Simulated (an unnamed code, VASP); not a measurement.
# Cross-check of GeCl2 between VASP and the unnamed code, part 2 of 2

Wanted: the spread between two codes on one cell, functional and k mesh. The cell is taken from a series of runs on this material, whose earlier steps may have relaxed, scaled, displaced or heated it; both programs get it as it stands.

VASP 6.6.1 and the unnamed code.

So far: The starting structure; VASP: zone-centre phonons, LDA.

## Step 3: unnamed code: zone-centre phonons, LDA

Level of this step: the unnamed code beside VASP: Kohn-Sham DFT, plane waves, LDA (unnamed code).

The unnamed code runs on its default PAW (the set named soft_2) files.

The same cell, functional (in two slightly different forms) and mesh now go to the unnamed code, which takes its cutoff from its data sets.

The input, input.yaml:

```yaml
crystal:
  lattice:
    - [3.790459879, 0.0, 0.0]
    - [-1.8952299395, 3.2826345472, 0.0]
    - [0.0, 0.0, 29.2]
  atoms:
    - { symbol: Ge, position: [0.0, 0.0, 0.3424657534] }
    - { symbol: Cl, position: [0.3333333333, 0.6666666667, 0.3927215436] }
    - { symbol: Cl, position: [0.6666666667, 0.3333333333, 0.2922099632] }
  periodic: [true, true, false]
kpoints:
  mp_grid: { grid: [9, 9, 1] }
hamiltonian:
  xc: lda
scf:
  occupations: { method: fixed }
output:
  eigenvalues: true
phonons:
  method: dfpt
  qmesh: [3, 3, 1]
  temperatures: { t_max: 1000, t_step: 50 }
  qpath:
    path:
      - [0.0, 0.0, 0.0]
      - [0.5, 0.0, 0.0]
      - [0.33333333, 0.33333333, 0.0]
      - [0.0, 0.0, 0.0]
    npoints: 10
  isolated: true
  non_analytic_term:
    high_frequency_dielectric_tensor: [[1.9179, 0.0, 0.0], [0.0, 1.9179, 0.0], [0.0, 0.0, 1.1468]]
    born_effective_charges:
      - { species: Ge, tensor: [[4.2283, 0.0, 0.0], [0.0, 4.2283, 0.0], [0.0, 0.0, 0.4356]] }
      - { species: Cl, tensor: [[-2.1142, 0.0, 0.0], [0.0, -2.1142, 0.0], [0.0, 0.0, -0.2178]] }
      - { species: Cl, tensor: [[-2.1142, 0.0, 0.0], [0.0, -2.1142, 0.0], [0.0, 0.0, -0.2178]] }
    source: "zone-centre run at this cell"
```

Started as:

```bash
> dft run input.yaml --threads 8 --pin off --max-ram 14336MiB --backend cpu --events-out ev --progress --plain --runs-dir out
```

Numbers of over 12 decimals in the logs are rounded to 6 here.

The program printed:

```text
Warning: phonons: the dynamical matrix that this run interpolates holds no multipole term above the dipole-dipole one, and a site of this crystal is no centre of inversion, so its interpolated transverse optical and acoustic branches and sound speeds can stay off near Gamma, and the density of states and the thermodynamics with them. What a run solves at a wave vector of phonons.qpoints, Gamma apart, where the deck admits one, is free of this, and under fd what a larger phonons.supercell samples
Warning: crystal.symmetry: narrowed to the stabiliser of the run's FFT grids — unitary ops 12 → 6. A phonons.method: dfpt run fills in the rows of the dynamical matrix that it does not solve by its symmetry operations, which is exact only for operations that map its FFT grids onto themselves: filled in by any other, the frequencies could depend on the order in which like atoms are typed, or, by more than the grids' own error, on where the crystal sits among the grids' points. Excluded: 6 operations. The run can therefore solve more perturbations, solve them on more k-points, or both, and cost more. [rest of the remark cut]
Engine: dft, aarch64-unknown-linux-gnu
Pseudopotentials: kind: paw
Pseudopotential: Ge, paw, valence charge 14, recommended cutoff 420 eV (normal), Ge.paw
Pseudopotential: Cl, paw, valence charge 7, recommended cutoff 420 eV (normal), Cl.paw
Functional definition: SPW92
  exchange = slater_x
  correlation = pw_c
Crystal: 3 atoms, lattice volume = 363.327 Å³
Basis set: ecut = 420 eV, 7081 PW (Γ), exchange–correlation on 54×54×400 points (8 copies of the dense FFT grid, shifted against one another)
Bands: 18, of which v1, the nominal top of the filled ones, is band 14 counted from 1 (13 counted from 0)
Symmetry: 12 space group operations
k-points: 12 of 81 (irreducible under 6 space group operations, time reversal used)
Non-local potential: Ge, projectors of the file, l = 0: 2, l = 1: 2, l = 2: 3, l = 3: 1
Non-local potential: Cl, projectors of the file, l = 0: 2, l = 1: 2, l = 2: 2
PAW form: soft (Blöchl's): semilocal exchange-correlation on the pseudo side does not see the compensation charge
PAW frozen core: Ge, regenerated for the run's functional, and the local potential with it (the file was generated under x = pbe(κ = 0.804, μ = 0.219515), c = pbe(β = 0.066725))
PAW frozen core: Cl, regenerated for the run's functional, and the local potential with it (the file was generated under x = pbe(κ = 0.804, μ = 0.219515), c = pbe(β = 0.066725))
PAW one-centre angular grid: Ge, 590 points (default); XC on 64 Gauss nodes
PAW one-centre angular grid: Cl, 110 points (default); XC on 64 Gauss nodes
Initial density: superposition of atomic densities (neutral atoms: chi_scale 0, normalization atom), corrected by the library's trained network
Initial wavefunctions: pseudopotential atomic-orbital guess
Functional: x = slater, c = lda
SCF iter   1: F=—  HF=-6305.967552 eV  |F-HF|=—  |Δ(HF+E_count)|=         —  Δρ=2.81e-3  dr2=4.37e-2  ethr=1.77e-3  ⟨swp⟩=6.2  Hψ=1265  notcnv=0  defer=18
preconditioner: auto → none  [insulator: Δε(μ)=2.404 eV  Ē_g=10.557 eV  n_scr=16 (ndim 8)  ℏωp=8.3 eV  f_vac=0.776  ε∞_Penn≈1.6]
SCF iter   2: F=—  HF=-6305.958541 eV  |F-HF|=—  |Δ(HF+E_count)|=   9.01e-3  Δρ=1.55e-3  dr2=1.33e-2  ethr=1.56e-4  ⟨swp⟩=4.4  Hψ=511  notcnv=0  defer=23
SCF iter   3: F=—  HF=-6305.955146 eV  |F-HF|=—  |Δ(HF+E_count)|=   3.40e-3  Δρ=7.40e-4  dr2=1.04e-3  ethr=4.76e-5  ⟨swp⟩=3.2  Hψ=358  notcnv=0  defer=23
SCF iter   4: F=—  HF=-6305.955163 eV  |F-HF|=—  |Δ(HF+E_count)|=   1.71e-5  Δρ=1.50e-4  dr2=8.11e-5  ethr=3.71e-6  ⟨swp⟩=2.2  Hψ=422  notcnv=0  defer=23
SCF iter   5: F=—  HF=-6305.955139 eV  |F-HF|=—  |Δ(HF+E_count)|=   2.38e-5  Δρ=4.60e-5  dr2=4.29e-6  ethr=2.90e-7  ⟨swp⟩=3.1  Hψ=438  notcnv=0  defer=23
SCF iter   6: F=—  HF=-6305.955154 eV  |F-HF|=—  |Δ(HF+E_count)|=   1.50e-5  Δρ=1.11e-5  dr2=2.53e-7  ethr=1.53e-8  ⟨swp⟩=2.2  Hψ=392  notcnv=0  defer=21
SCF iter   7: F=—  HF=-6305.955131 eV  |F-HF|=—  |Δ(HF+E_count)|=   2.32e-5  Δρ=8.68e-6  dr2=1.92e-7  ethr=9.02e-10  ⟨swp⟩=2.9  Hψ=481  notcnv=0  defer=21
SCF iter   8: F=—  HF=-6305.955131 eV  |F-HF|=—  |Δ(HF+E_count)|=   2.33e-7  Δρ=2.30e-6  dr2=1.16e-8  ethr=6.86e-10  ⟨swp⟩=2.2  Hψ=396  notcnv=0  defer=21
SCF iter   9: F=—  HF=-6305.955131 eV  |F-HF|=—  |Δ(HF+E_count)|=   1.64e-8  Δρ=2.30e-7  dr2=1.38e-10  ethr=4.15e-11  ⟨swp⟩=2.3  Hψ=397  notcnv=0  defer=21
SCF iter  10: F=-6305.955131 eV  HF=-6305.955131 eV  |F-HF|=4.09e-11  |Δ(HF+E_count)|=  5.18e-11  Δρ=1.03e-8  dr2=5.12e-13  ethr=1.00e-12  ⟨swp⟩=19.2  Hψ=2174  notcnv=0
SCF 1 converged in 10 iterations: F = -6305.955131 eV  dr2 = 5.12e-13
  greatest PAW one-centre occupation: 0.999 electrons in one spin orbital (limit 2), on the Ge atom at site 0 (counted from 0), in its partial waves of l = 2
NSCF: frozen V_eff on 12 k-points
NSCF: frozen V_eff on 25 k-points
DFPT response loops at q = (0, 0, 0) (fractional): preconditioner auto → none (the input reference at scf.mixing.eps_inf says where Resta's filter doesn't serve); β = 0.50; Broyden in place of MSR1
NSCF: frozen V_eff on 90 k-points
DFPT response loops at q = (0, 0.333333, 0) (fractional): mixed as the last ones told, above
NSCF: frozen V_eff on 90 k-points
DFPT response loops at q = (0.333333, 0.333333, 0) (fractional): mixed as the last ones told, above
SCF converged after 10 iterations
Free energy (F): -6305.955131 eV
Harris-Foulkes:  -6305.955131 eV  (|F-HF|=4.09e-11)
Internal energy: -6305.955131 eV  (E = F + TS)
E sigma→0 (E₀):  -6305.955131 eV
Fermi energy:    -6.959249 eV
--- Per-component energies (eV) ---
  E_band       = -533.566996
  E_kinetic    = 430.304484
  E_local      = -37046.407142  (includes V_loc(G=0)·N_el)
  E_nonlocal   = 474.909856
  E_hartree    = 18105.658257
  E_xc         = -285.897352
  E_vxc        = -306.229456  (∫ρ·V_xc dr)
  E_paw        = -3183.071153  (= ΣΔE_a)
  E_vpaw       = -297.461805  (= ΣTr[D̂ρ^β])
  E_aug_tail   = 0.000493  (compensation charges beyond the density's cutoff)
  E_ewald      = 15196.258116
  E_core_change = 2.289310  (= ΣΔE_core)
  E_smearing   = -0.000000  (= −TS)
  E_closure    = 0.000000  (closes the sum)
  Σ components = -6305.955131   (vs F -6305.955131, Δ=0.00e0)
--- Band table (eV; the first three rows and the last of 12) ---
  k-point 0: bands = [... 10 lower, -8.9517, -8.8567, -8.8567, -7.5642, -4.4760, -2.9220, -2.9220, -0.4797]
  k-point 1: bands = [... 10 lower, -9.1037, -8.9975, -8.7539, -7.2303, -4.0599, -3.0496, -2.7791, -0.2671]
  k-point 2: bands = [... 10 lower, -9.5699, -8.9619, -8.7583, -7.0466, -3.6495, -2.6561, -2.4757, 0.0304]
  k-point 11: bands = [... 10 lower, -10.5736, -9.0348, -9.0348, -6.9592, -2.3733, -2.3733, -1.7697, 1.5220]
--- Phonons (Γ-DFPT): 6 representative perturbations + reference (Σ response iterations 31) ---
  ASR residual: 2.648e-5 → 0.000e0 eV/Å²; symmetrization residual: 4.137e-6 eV/Å²
  The last average, over the group as it would stand without the narrowing to the FFT grids, took up to 1.553e-6 eV/Å² of the zone centre's force constants
  ASR residual per site (eV/Å²): 2.65e-5 1.04e-5 9.45e-6
  Γ frequencies (cm⁻¹): 0.00 0.00 0.00 72.07 72.07 164.74 164.74 201.65 268.19
--- Phonons (arbitrary-q DFPT): 3 irreducible q on the 3×3×1 mesh ---
  q = [0.0000, 0.0000, 0.0000] (star 1, of the zone-centre solve; hermiticity 8.72e-7, symmetrization 3.99e-12, taken by the last average 1.64e-7): -0.00 -0.00 0.00 72.07 72.07 164.74 164.74 201.65 268.19
  q = [0.0000, 0.3333, 0.0000] (star 6, 9 solved perturbations on 45 of 81 k-point pairs; hermiticity 1.69e-6, symmetrization 5.05e-10, taken by the last average 6.91e-7): 12.85 26.34 62.33 84.51 99.39 157.01 190.80 197.56 238.80
  q = [0.3333, 0.3333, 0.0000] (star 2, 6 solved perturbations in 192 linear systems a pass and spin channel, the states on 45 of 81 k-point pairs; hermiticity 1.35e-6, symmetrization 6.84e-7, taken by the last average 7.13e-7): -73.71 65.48 100.63 100.63 132.35 132.35 188.60 188.60 198.23
  sum rule: each row above includes the acoustic sum rule's correction from the zone centre's row sums; it moved no ω² by more than (0.31 cm⁻¹)²
  mesh force constants: q→R imaginary residual 0.00e0; ASR residual 2.648e-5 → 0.000e0 eV/Å²; symmetrization residual 4.441e-15 eV/Å²
  interpolated dispersion: 31 rows × 9 modes
  density of states and harmonic sums: on the 21×21×1 q-mesh, interpolated from the force constants of a 3×3×1 supercell (with the dipole–dipole term of supplied tensors)
  largest difference from the sums on the solved wave vectors: F 1.10e-1 eV, S 1.19e-4 and C_V 2.26e-5 eV/K
  zero-point energy: 0.068268 eV/cell   skipped modes (ω ≤ 0): 34, of them read as no rigid motion or as one in doubt: 31 (6.576e-1 modes/cell left out, lowest -73.98 cm⁻¹)   left out of the sums: 7.38e-2 of the cell's modes: C_V's classical limit lies that fraction below 3 k_B per atom; for a crystal, a wire or a layer, F and S can be off by more, and a phonons.interpolated_qmesh denser along its periods is the remedy for the sampling
```

It took 73 s on 8 threads of Arm Neoverse V2, shared host.

## Step 4: Comparison

Known differences besides the potentials themselves: the two LDA forms differ slightly; fixed occupations in the unnamed code, narrow Gaussian smearing in VASP; the unnamed code cuts the interaction across the vacuum, VASP repeats the sheet with a dipole correction (LDIPOL); VASP's run holds the zone centre alone; the cutoff is 420 eV in the unnamed code and 500 eV in VASP; VASP's log shows a relativistic correction to its local exchange, the unnamed code's none. Total energies have different zeros and are not compared.

Compared:

| quantity | unnamed code | VASP | difference |
| --- | --- | --- | --- |
| frequency 1 of the sorted lists (cm⁻¹) | 0.0 | -181.4 | +181.4 |

That frequency is where the two lists differ most. Here are all the zone-centre modes by rising frequency (cm⁻¹; imaginary ones negative). Three are rigid translations and should lie at zero:

| program | modes |
| --- | --- |
| unnamed code | 0.0, 0.0, 0.0, 72.1, 72.1, 164.7, 164.7, 201.7, 268.2 |
| VASP | -181.4, -3.4, -3.4, 71.0, 71.0, 165.1, 165.1, 202.7, 326.1 |

Not compared: the zone-centre modes one by one (VASP has an acoustic mode far from zero). Where the cell holds vacuum, a pressure given here is an average over it and none of the material.

## Step 5: Outcome

```yaml
difference_in_frequency_1_of_the_sorted_lists_zone_centre_phonons_lda: 181 cm⁻¹
```

**Reading.** The difference in frequency 1 of the sorted lists is 181 cm⁻¹ (zone-centre phonons, LDA). What causes the difference of the zone-centre phonons, LDA pair stays open here. Such differences can come from data sets, numerical settings and the points named under the comparisons, not from the functional's error against experiment.

## Rerun: the dipole correction in a response run

The run discussed here is shown in an earlier part, not in this one.

The input of VASP's phonon run of GeCl2 at LDA combines linear response (IBRION = 8) with the dipole correction (LDIPOL). VASP doesn't warn of that, but in this version the combination can spoil the modes that move atoms along the normal. The modes show it: a free slab can be moved in any direction at no cost, so three of them must be zero, yet only two lie within 10 cm⁻¹ of zero.

The rerun leaves the dipole correction out. Changes to INCAR:

```diff
-LDIPOL = .TRUE.
-IDIPOL = 3
-DIPOL = 0.5 0.5 0.342
-LVHAR = .TRUE.
```

The runs side by side:

| run | LDIPOL |
| --- | --- |
| first run | on |
| rerun | off |
| finite displacements | on |

The modes in cm⁻¹, with imaginary ones negative and each column sorted, so that a row need not be the same vibration throughout:

| no. | first run | rerun | finite displacements | unnamed code, unchanged |
| --- | --- | --- | --- | --- |
| 1 | -181.4 | -3.5 | -0.8 | 0.0 |
| 2 | -3.4 | -3.5 | -0.8 | 0.0 |
| 3 | -3.4 | -0.7 | -0.3 | 0.0 |
| 4 | 71.0 | 71.0 | 73.3 | 72.1 |
| 5 | 71.0 | 71.0 | 73.3 | 72.1 |
| 6 | 165.1 | 165.1 | 165.3 | 164.7 |
| 7 | 165.1 | 165.1 | 165.3 | 164.7 |
| 8 | 202.7 | 202.1 | 202.1 | 201.7 |
| 9 | 326.1 | 266.8 | 268.8 | 268.2 |

Finite displacements (IBRION = 6) are an independent check, and do work with the dipole correction. Row by row, the rerun and that check differ by at most 2.8 cm⁻¹. Differences are taken before rounding. The first run was on 2 MPI ranks of AMD EPYC 9R45 (Zen 5), shared host. The new runs used another build of VASP 6.6.1, on 2 MPI ranks of AMD EPYC (Zen 3) in a virtual machine, shared host.

Row by row, the first run and the rerun differ most at no. 1 (-181.4 against -3.5 cm⁻¹) and no. 9 (326.1 against 266.8 cm⁻¹). Row by row, the rerun and the unnamed code differ by at most 3.5 cm⁻¹. These values supersede the first ones. Other numbers and conclusions above still rest on the first settings, and may be off too.

[Lines on the potential files, build, host, timing and source positions are cut from VASP's logs without a mark.]

[Logs are printed without paths, hosts, clocks, repeated set-up lines and the standing remarks that a program may print on its own settings, such as how far it seeks lower states.]

[Hosts, paths, dates, database ids (printed as entryN), source tags and the programs' standing remarks are cut or masked in the printed files.]

[VASP runs that did not converge can be left out without a line of their own.]
